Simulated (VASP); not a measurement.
# Na (Im-3m) in VASP: notebook

Runs on Na. Level: r2SCAN. Tasks: relaxation of cell and atoms.

All numbers are computed with VASP 6.6.1; they aren't measurements. Logs are shortened: lines on timing, memory, paths and dates and some standing lists are left out, and cuts for length are marked.

**1. The cell of the first run**

Symmetry: Im-3m, No. 229, cubic system. Conventional cell: a = 4.195 Å, b = 4.195 Å, c = 4.195 Å, α = 90.00°, β = 90.00°, γ = 90.00°. Na (site symmetry m-3m) has 14 Na at 3.63 to 4.19 Å within 4.8 Å.

**2. Relaxation of cell and atoms, r2SCAN**

Input file POSCAR:

```
Na
1.0
   -2.0973665207      2.0973665207      2.0973665207
    2.0973665207     -2.0973665207      2.0973665207
    2.0973665207      2.0973665207     -2.0973665207
Na
1
Direct
    0.0000000000      0.0000000000      0.0000000000
```

Input file INCAR.step1:

```
  PREC = Accurate
  ENCUT = 660
  ISMEAR = -1
  SIGMA = 0.02
  LREAL = F
  LASPH = T
  NELM = 120
  GGA = PE
  ALGO = Normal
  EDIFF = 1E-5
  LWAVE = T
  LCHARG = F
  GGA_COMPAT = F
  IBRION = 2
  ISIF = 3
  EDIFFG = -0.005
  NELMIN = 4
  NSW = 100
```

Input file INCAR.step2:

```
  PREC = Accurate
  ENCUT = 660
  EDIFF = 1E-7
  ISMEAR = -1
  SIGMA = 0.02
  LREAL = F
  LASPH = T
  NELM = 120
  ALGO = Normal
  ISIF = 3
  LWAVE = F
  LCHARG = F
  METAGGA = R2SCAN
  LMIXTAU = T
  IBRION = 2
  NSW = 80
  EDIFFG = -0.005
  ISTART = 1
  GGA_COMPAT = F
  NELMIN = 4
```

Input file KPOINTS:

```
Automatic mesh
0
Gamma
  8 8 8
```

Potentials or basis: VASP PAW PBE potentials, release 64 (Na_sv).

Started as:

```console
$ cat potpaw_PBE.64/Na_sv/POTCAR > POTCAR
$ cp INCAR.step1 INCAR
$ mpirun -np 1 vasp_std > vasp.out
$ cp INCAR.step2 INCAR
$ mpirun -np 1 vasp_std > vasp.out
```

OUTCAR:

```text
PREC = Accurate
   ENCUT = 660
   EDIFF = 1E-7
   ISMEAR = -1
   LREAL = F
   LASPH = T
   NELM = 120
   ISIF = 3
   METAGGA = R2SCAN
   IBRION = 2
   NSW = 80
   EDIFFG = -0.005
   ISTART = 1
   NELMIN = 4

 ion  position               nearest neighbor table
   1  0.000  0.000  0.000-

  LATTYP: Found a body centered cubic cell.
 ALAT       =     4.1947330414

  Lattice vectors:

 A1 = (  -2.0973665207,   2.0973665207,   2.0973665207)
 A2 = (   2.0973665207,  -2.0973665207,   2.0973665207)
 A3 = (   2.0973665207,   2.0973665207,  -2.0973665207)

Analysis of symmetry for initial positions (statically):
=====================================================================
 Subroutine PRICEL returns:
 Original cell was already a primitive cell.

 Routine SETGRP: Setting up the symmetry group for a
 body centered cubic supercell.

 Subroutine GETGRP returns: Found 48 space group operations
 (whereof 48 operations were pure point group operations)
 out of a pool of 48 trial point group operations.

The static configuration has the point symmetry O_h .

Analysis of symmetry for dynamics (positions and initial velocities):
=====================================================================
 Subroutine PRICEL returns:
 Original cell was already a primitive cell.

 Routine SETGRP: Setting up the symmetry group for a
 body centered cubic supercell.

 Subroutine GETGRP returns: Found 48 space group operations
 (whereof 48 operations were pure point group operations)
 out of a pool of 48 trial point group operations.

The dynamic configuration has the point symmetry O_h .

 Subroutine INISYM returns: Found 48 space group operations
 (whereof 48 operations are pure point group operations),
 and found     1 'primitive' translations

----------------------------------------------------------------------------------------

                                     Primitive cell

  volume of cell :      36.9048

  direct lattice vectors                    reciprocal lattice vectors
    -2.097366521  2.097366521  2.097366521     0.000000000  0.238394193  0.238394193
     2.097366521 -2.097366521  2.097366521     0.238394193  0.000000000  0.238394193
     2.097366521  2.097366521 -2.097366521     0.238394193  0.238394193  0.000000000

  length of vectors
     3.632745376  3.632745376  3.632745376     0.337140302  0.337140302  0.337140302

  position of ions in fractional coordinates (direct lattice)
     0.000000000  0.000000000  0.000000000

  ion indices of the primitive-cell ions
   primitive index   ion index
                 1           1

----------------------------------------------------------------------------------------

 KPOINTS: Automatic mesh

Automatic generation of k-mesh.
 Grid dimensions read from file:
 generate k-points for:    8    8    8

 Generating k-lattice:

  Cartesian coordinates                     Fractional coordinates (reciprocal lattice)
     0.000000000  0.029799274  0.029799274     0.125000000  0.000000000  0.000000000
     0.029799274  0.000000000  0.029799274     0.000000000  0.125000000  0.000000000
     0.029799274  0.029799274  0.000000000     0.000000000  0.000000000  0.125000000

  Length of vectors
     0.042142538  0.042142538  0.042142538

  Shift w.r.t. Gamma in fractional coordinates (k-lattice)
     0.000000000  0.000000000  0.000000000

 Subroutine IBZKPT returns following result:
 ===========================================

 Found     29 irreducible k-points:

 Following reciprocal coordinates:
            Coordinates               Weight
  0.000000  0.000000  0.000000      1.000000
  0.125000  0.000000  0.000000     12.000000
  0.250000  0.000000  0.000000     12.000000
  0.375000  0.000000  0.000000     12.000000
  0.500000  0.000000  0.000000      6.000000
  0.125000  0.125000  0.000000     24.000000
[... 16 lines left out ...]
 -0.250000  0.250000  0.250000      6.000000
 -0.375000  0.375000  0.250000     24.000000
 [... further k-points ...]
   k-points           NKPTS =     29   k-points in BZ     NKDIM =     29   number of bands    NBANDS=      8
   number of dos      NEDOS =    301   number of ions     NIONS =      1
   total plane-waves  NPLWV =  27000
   dimension x,y,z NGX =    30 NGY =   30 NGZ =   30
   dimension x,y,z NGXF=    60 NGYF=   60 NGZF=   60
   ions per type =               1
   NGX,Y,Z   is equivalent  to a cutoff of  13.73, 13.73, 13.73 a.u.
   NGXF,Y,Z  is equivalent  to a cutoff of  27.46, 27.46, 27.46 a.u.
 SYSTEM =  unknown system
   PREC   = accura    normal or accurate (medium, high low for compatibility)
   ISTART =      1    job   : 0-new  1-cont  2-samecut
   ICHARG =      0    charge: 1-file 2-atom 10-const
   ISPIN  =      1    spin polarized calculation?
   LNONCOLLINEAR =      F non collinear calculations
   LSORBIT =      F    spin-orbit coupling
   LASPH  =      T    aspherical Exc in radial PAW
   ENCUT  =  660.0 eV  48.51 Ry    6.96 a.u.   7.61  7.61  7.61*2*pi/ulx,y,z
   NELM   =    120;   NELMIN=  4; NELMDL=  0     # of ELM steps
   EDIFF  = 0.1E-06   stopping-criterion for ELM
   LREAL  =      F    real-space projection
   EDIFFG = -.5E-02   stopping-criterion for IOM
   NSW    =     80    number of steps for IOM
   IBRION =      2    ionic relax: 0-MD 1-quasi-New 2-CG
   NFREE  =      1    steps in history (QN), initial steepest desc. (CG)
   ISIF   =      3    stress and relaxation
   ISYM   =      2    0-nonsym 1-usesym 2-fastsym
   POTIM  = 0.5000    time-step for ionic-motion
   TEBEG  =    0.0;   TEEND  =   0.0 temperature during run
   PSTRESS=    0.0 pullay stress
   NELECT =       9.0000    total number of electrons
   NUPDOWN=      -1.0000    fix difference up-down
   EMIN   =  10.00;   EMAX   =-10.00  energy-range for DOS
   EFERMI =   0.00;   METHOD = LEGACY
   ISMEAR =    -1;   SIGMA  =   0.02  broadening in eV -4-tet -1-fermi 0-gaus
   EFERMI_NEDOS =   21; number of points for ismear=-14 and -15
   IALGO  =     38    algorithm
   IMIX   =      4    mixing-type and parameters
     AMIX     =   0.40;   BMIX     =  1.00
     AMIX_MAG =   1.60;   BMIX_MAG =  1.00
  volume/ion in A,a.u.               =      36.90       249.05
  Fermi-wavevector in a.u.,A,eV,Ry     =   1.022809  1.932829 14.233584  1.046139
  Thomas-Fermi vector in A             =   2.156509
   LORBIT       =      0    0 simple, 1 ext, 2 COOP (PROOUT), +10 PAW based schemes
   METAGGA = R2SCAN    functional components
   LHFCALC =     F    Hartree Fock is set to
   AEXX    =    0.0000 exact exchange contribution
   IVDW    =     0    specifies the selected vdW correction
   LEPSILON=     F    determine dielectric tensor
   LRPA    =     F    only Hartree local field effects (RPA)
 conjugate gradient relaxation of ions
 non-spin polarized calculation
  energy-cutoff  :      660.00
  volume of cell :       36.90
 maximum number of plane-waves:      1464
   NGX = 15   NGY = 15   NGZ = 15

--------------------------------------- Ionic step        1  -------------------------------------------

 number of electron       8.9999990 magnetization

 Free energy of the ion-electron system (eV)
  ---------------------------------------------------
  ext. energy  EPLUGINS =         0.00000000
  ---------------------------------------------------
  free energy    TOTEN  =        -3.54357462 eV

  energy without entropy =       -3.54181553  energy(sigma->0) =       -3.54269508

------------------------ aborting loop because EDIFF is reached ----------------------------------------

  FORCE on cell =-STRESS in cart. coord.  units (eV):
  Direction    XX          YY          ZZ          XY          YZ          ZX
  --------------------------------------------------------------------------------------
  -------------------------------------------------------------------------------------
  Total       -0.5814243     -0.5814243     -0.5814243     -0.0000000     -0.0000000     -0.0000000
  in kB      -25.2418256    -25.2418256    -25.2418256     -0.0000000     -0.0000000     -0.0000000
  external PRESSURE =     -25.2418256 kB  Pullay stress =       0.0000000 kB
[... 55 lines left out ...]
  energy  without entropy=       -3.5660961695  energy(sigma->0) =       -3.56697256

--------------------------------------- Ionic step        3  -------------------------------------------

 number of electron       9.0000003 magnetization

 Free energy of the ion-electron system (eV)
  ---------------------------------------------------
  ext. energy  EPLUGINS =         0.00000000
  ---------------------------------------------------
  free energy    TOTEN  =        -3.56791508 eV

  energy without entropy =       -3.56616263  energy(sigma->0) =       -3.56703886

 E-fermi :   1.0846     XC(G=0):  -7.0180

 val. band max:        0.8480146794   @ k =   0.2500   0.2500   0.0000
 cond. band min:       1.1241715645   @ k =   0.3750   0.1250   0.0000
 fundamental gap:      0.2761568851
 Fermi energy:         1.0845911697

 k-point     1 :       0.0000    0.0000    0.0000
  band No.  band energies     occupation
      1     -54.5907      2.00000
      2     -24.9887      2.00000
      3     -24.9887      2.00000
      4     -24.9887      2.00000
      5      -2.7740      2.00000
      6      14.2215      0.00000
      7      14.2215      0.00000
      8      14.2215      0.00000
[... 243 lines left out ...]
 k-point    24 :      -0.3750    0.3750    0.2500
  band No.  band energies     occupation
      1     -54.5868      2.00000
      2     -25.0253      2.00000
      3     -25.0116      2.00000
      4     -25.0069      2.00000
      5       1.1440      0.09765
      6       5.7249      0.00000
      7       7.8820      0.00000
      8       8.5934      0.00000

 [... further k-points ...]

------------------------ aborting loop because EDIFF is reached ----------------------------------------

  FORCE on cell =-STRESS in cart. coord.  units (eV):
  Direction    XX          YY          ZZ          XY          YZ          ZX
  --------------------------------------------------------------------------------------
  -------------------------------------------------------------------------------------
  Total       -0.0000804     -0.0000804     -0.0000804     -0.0000000      0.0000000     -0.0000000
  in kB       -0.0038220     -0.0038220     -0.0038220     -0.0000000      0.0000000     -0.0000000
  external PRESSURE =      -0.0038220 kB  Pullay stress =       0.0000000 kB
[... 16 lines left out ...]
  FREE ENERGIE OF THE ION-ELECTRON SYSTEM (eV)
  ---------------------------------------------------
  free  energy   TOTEN  =        -3.5679150846 eV

  energy  without entropy=       -3.5661626275  energy(sigma->0) =       -3.56703886

 reached required accuracy - stopping structural energy minimisation
```

Run time: 2.9 min. Hardware: 1 thread of AMD EPYC 7R43 (Zen 3), shared host; peak memory 0.13 GiB.

These settings weren't tested for convergence.

What came out:

* Free energy: -3.5679 eV
* Relaxed volume: 33.72 Å³/atom
* Relaxed cell: a = 3.525 Å, b = 3.525 Å, c = 3.525 Å, α = 109.47°, β = 109.47°, γ = 109.47°
* Space group after relaxing (to 0.1 Å): Im-3m (No. 229)
* Energy gained by relaxing: 24.3 meV/atom
* Ionic steps: 3
* Band gap on the k mesh: zero (an odd number of electrons rules out a gap without spin polarisation)

Caveat: the cutoff is under 1.25 times the usual one of these potentials, so pressure, stress and relaxed cells hold a basis-set (Pulay) error; the PAW data sets were made with another functional, which shifts forces and pressure a little.

**3. Relaxation of cell and atoms, r2SCAN**

POSCAR is that of step 2.

Changes to INCAR.step1 since step 2:

```diff
@@ -1,3 +1,3 @@
   PREC = Accurate
-  ENCUT = 660
+  ENCUT = 970
   ISMEAR = -1
```

Changes to INCAR.step2 since step 2:

```diff
@@ -1,3 +1,3 @@
   PREC = Accurate
-  ENCUT = 660
+  ENCUT = 970
   EDIFF = 1E-7
```

KPOINTS is that of step 2.

Potentials or basis: VASP PAW PBE potentials, release 64 (Na_sv).

Started as:

```console
$ cat potpaw_PBE.64/Na_sv/POTCAR > POTCAR
$ cp INCAR.step1 INCAR
$ mpirun -np 1 vasp_std > vasp.out
$ cp INCAR.step2 INCAR
$ mpirun -np 1 vasp_std > vasp.out
```

OUTCAR:

```text
PREC = Accurate
   ENCUT = 970
   EDIFF = 1E-7
   ISMEAR = -1
   LREAL = F
   LASPH = T
   NELM = 120
   ISIF = 3
   METAGGA = R2SCAN
   IBRION = 2
   NSW = 80
   EDIFFG = -0.005
   ISTART = 1
   NELMIN = 4

 ion  position               nearest neighbor table
   1  0.000  0.000  0.000-

  LATTYP: Found a body centered cubic cell.
 ALAT       =     4.1947330414

  Lattice vectors:

 A1 = (  -2.0973665207,   2.0973665207,   2.0973665207)
 A2 = (   2.0973665207,  -2.0973665207,   2.0973665207)
 A3 = (   2.0973665207,   2.0973665207,  -2.0973665207)

Analysis of symmetry for initial positions (statically):
=====================================================================
 Subroutine PRICEL returns:
 Original cell was already a primitive cell.

 Routine SETGRP: Setting up the symmetry group for a
 body centered cubic supercell.

 Subroutine GETGRP returns: Found 48 space group operations
 (whereof 48 operations were pure point group operations)
 out of a pool of 48 trial point group operations.

The static configuration has the point symmetry O_h .

Analysis of symmetry for dynamics (positions and initial velocities):
=====================================================================
 Subroutine PRICEL returns:
 Original cell was already a primitive cell.

 Routine SETGRP: Setting up the symmetry group for a
 body centered cubic supercell.

 Subroutine GETGRP returns: Found 48 space group operations
 (whereof 48 operations were pure point group operations)
 out of a pool of 48 trial point group operations.

The dynamic configuration has the point symmetry O_h .

 Subroutine INISYM returns: Found 48 space group operations
 (whereof 48 operations are pure point group operations),
 and found     1 'primitive' translations

[... 123 lines left out ...]
 conjugate gradient relaxation of ions
 non-spin polarized calculation
  energy-cutoff  :      970.00
  volume of cell :       36.90
 maximum number of plane-waves:      2550
 NGX is ok and might be reduce to    40
   NGX = 19   NGY = 19   NGZ = 19

--------------------------------------- Ionic step        1  -------------------------------------------

 number of electron       9.0000004 magnetization

 Free energy of the ion-electron system (eV)
  ---------------------------------------------------
  ext. energy  EPLUGINS =         0.00000000
  ---------------------------------------------------
  free energy    TOTEN  =        -3.55040853 eV

  energy without entropy =       -3.54864925  energy(sigma->0) =       -3.54952889

------------------------ aborting loop because EDIFF is reached ----------------------------------------

  FORCE on cell =-STRESS in cart. coord.  units (eV):
  Direction    XX          YY          ZZ          XY          YZ          ZX
  --------------------------------------------------------------------------------------
  -------------------------------------------------------------------------------------
  Total       -0.0543629     -0.0543629     -0.0543629      0.0000000      0.0000000     -0.0000000
  in kB       -2.3600980     -2.3600980     -2.3600980      0.0000000      0.0000000     -0.0000000
  external PRESSURE =      -2.3600980 kB  Pullay stress =       0.0000000 kB
[... 57 lines left out ...]
--------------------------------------- Ionic step        3  -------------------------------------------

 number of electron       9.0000004 magnetization

 Free energy of the ion-electron system (eV)
  ---------------------------------------------------
  ext. energy  EPLUGINS =         0.00000000
  ---------------------------------------------------
  free energy    TOTEN  =        -3.55116638 eV

  energy without entropy =       -3.54940941  energy(sigma->0) =       -3.55028789

 E-fermi :   0.8622     XC(G=0):  -6.8633

 val. band max:        0.6338990761   @ k =   0.2500   0.2500   0.0000
 cond. band min:       0.9020600042   @ k =   0.3750   0.1250   0.0000
 fundamental gap:      0.2681609281
 Fermi energy:         0.8622487783

 k-point     1 :       0.0000    0.0000    0.0000
  band No.  band energies     occupation
      1     -54.8362      2.00000
      2     -25.2339      2.00000
      3     -25.2339      2.00000
      4     -25.2339      2.00000
      5      -2.8620      2.00000
      6      13.6002      0.00000
      7      13.6002      0.00000
      8      13.6002      0.00000
[... 243 lines left out ...]
 k-point    24 :      -0.3750    0.3750    0.2500
  band No.  band energies     occupation
      1     -54.8333      2.00000
      2     -25.2645      2.00000
      3     -25.2534      2.00000
      4     -25.2493      2.00000
      5       0.9206      0.10257
      6       5.3648      0.00000
      7       7.4114      0.00000
      8       8.1353      0.00000

 [... further k-points ...]

------------------------ aborting loop because EDIFF is reached ----------------------------------------

  FORCE on cell =-STRESS in cart. coord.  units (eV):
  Direction    XX          YY          ZZ          XY          YZ          ZX
  --------------------------------------------------------------------------------------
  -------------------------------------------------------------------------------------
  Total       -0.0013147     -0.0013147     -0.0013147     -0.0000000     -0.0000000     -0.0000000
  in kB       -0.0587436     -0.0587436     -0.0587436     -0.0000000     -0.0000000     -0.0000000
  external PRESSURE =      -0.0587436 kB  Pullay stress =       0.0000000 kB
[... 16 lines left out ...]
  FREE ENERGIE OF THE ION-ELECTRON SYSTEM (eV)
  ---------------------------------------------------
  free  energy   TOTEN  =        -3.5511663759 eV

  energy  without entropy=       -3.5494094108  energy(sigma->0) =       -3.55028789

 reached required accuracy - stopping structural energy minimisation
```

Run time: 5.2 min. Hardware: 1 thread of Intel Xeon Platinum 8259CL at 2.50GHz (Skylake/Cascade Lake), shared host; peak memory 0.25 GiB.

Results:

| Item | Value |
| --- | --- |
| Free energy | -3.5512 eV |
| Relaxed volume | 35.86 Å³/atom |
| Relaxed cell | a = 3.598 Å, b = 3.598 Å, c = 3.598 Å, α = 109.47°, β = 109.47°, γ = 109.47° |
| Space group after relaxing (to 0.1 Å) | Im-3m (No. 229) |
| Energy gained by relaxing | 0.8 meV/atom |
| Ionic steps | 3 |
| Pressure after relaxing | 0.0 GPa |
| Band gap on the k mesh | zero (an odd number of electrons rules out a gap without spin polarisation) |

The path:
```
step  energy change (eV)  largest force (eV/Å)  pressure (GPa)  volume (Å³)
   1              0.0000                0.0000           -0.24        36.90
   2             -0.0004                0.0000           -0.17        36.62
   3             -0.0008                0.0000           -0.01        35.86
```

Final structure:
```
CELL_PARAMETERS angstrom
-2.07735 2.07735 2.07735
2.07735 -2.07735 2.07735
2.07735 2.07735 -2.07735
ATOMIC_POSITIONS crystal
Na 0.00000 0.00000 0.00000
```

Caveat: the PAW data sets were made with another functional, which shifts forces and pressure a little.

The «fundamental gap» in VASP's log is the distance between the sampled levels on either side of the Fermi energy, which even a metal has on a finite mesh.

Refining the calculation:

A setting needs another look in one of the VASP runs behind these results (Na, r2SCAN, 8×8×8 mesh, Na_sv). ENCUT = 660 eV leaves little margin over the default cutoff (ENMAX) of the Na_sv potential. An incomplete basis shows most in the stress, where it acts as a false pressure (Pulay stress), and so also in a relaxed cell. The usual choice for stresses is about 1.3 times the largest ENMAX.

So the calculation was run again with this line in the INCAR, and nothing else changed:

```
ENCUT = 840
```

|  | first run | second run |
| --- | --- | --- |
| relaxed volume per atom (Å³) | 33.72 | 36.93 |
| relaxed length of the first cell vector (Å) | 3.525 | 3.634 |

With the change the relaxed volume per atom grows by 3.21 Å³ (9.5 %). As far as this setting goes, the second run's values are the better ones. The other settings and the input cell are as before, and weren't tested.

Both runs used VASP 6.6.1, the later one in a build with local bug fixes that don't change this comparison. The second took 48 s on one core of an Intel Xeon 6975P-C, on a shared host.
